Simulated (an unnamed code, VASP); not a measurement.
Two plane-wave programs on Al4In

```
Al In
1.0
    -3.02428    3.02428    3.02428
     3.02428   -3.02428    3.02428
     3.02428    3.02428   -3.02428
Al In
4 1
Direct
  0.34960 0.34960 0.34960
  0.65040 0.00000 0.00000
  0.00000 0.00000 0.65040
  0.00000 0.65040 0.00000
  0.00000 0.00000 0.00000
```

Change from the starting cell: species swapped into the GeF4 type (I-43m, No. 217).

Alike in both runs: task relaxation of cell and atoms; functional PBE; k mesh 4 × 4 × 4; occupations gaussian, width 0.1 eV; no spin polarisation.

|  | VASP | unnamed code |
| --- | --- | --- |
| version | VASP 6.6.1 | unnamed code |
| potentials or method | VASP PAW PBE potentials, release 64 (Al, In_d), cutoff 600 eV | scalar-relativistic, plane waves, PAW |
| valence electrons in the cell | 25 | 25 |

```tsv
	VASP	unnamed code	unnamed code less VASP
gap on the k mesh at the Fermi level, each at its own relaxed structure (eV)	none	none	-
relaxed volume (Å³/atom)	24.54	24.56	+0.013
relaxed cell length with the largest relative difference (Å)	5.422	5.423	+0.0009
```

A gap of «none» marks a metal or a gap that the smearing closes.

The k mesh is coarse, so the values compare programs but aren't converged. Noted on VASP's run: too few bands were computed for a metal, which may touch its energy and stress.

Cost of the runs:

- unnamed code: 18 s of wall time on 1 thread of an Intel Xeon Platinum 8375C (Ice Lake), started by `dft run input.yaml --threads 1 --pin off --max-ram 2560MiB --backend cpu --events-out ev --progress --plain --runs-dir out`.

Each run was timed once on a host shared with other jobs, which can slow it. The unnamed code's time covers its whole relaxation, of 8 steps. The unnamed code was a development build. These times show the scale of the cost.

Follow-up:

The output of the VASP run above holds a warning:

```
Your highest band is occupied at some k-points! Unless you are
performing a calculation for an insulator or semiconductor, without
unoccupied bands, you have included TOO FEW BANDS!! Please increase
the parameter NBANDS in file INCAR to ensure that the highest band
is unoccupied at all k-points. It is always recommended to include
a few unoccupied bands to accelerate the convergence of
molecular-dynamics runs (even for insulators or semiconductors),
since the presence of unoccupied bands improves wavefunction
prediction and helps to suppress 'band-crossings'.
```

With 16 bands the highest one wasn't always empty. A run without an empty band can't tell whether further states should be occupied, and if they should, its results are off.

So the calculation was run again with this line in the INCAR, all else as before:

```
NBANDS = 23
```

The warning no longer appears.

|  | first run | second run |
| --- | --- | --- |
| relaxed volume per atom (Å³) | 24.54 | 24.55 |
| relaxed length of the first cell vector (Å) | 5.422 | 5.422 |

Here the values hardly move, which could only be known by checking.

Both runs used VASP 6.6.1, the later one in a build with local bug fixes.
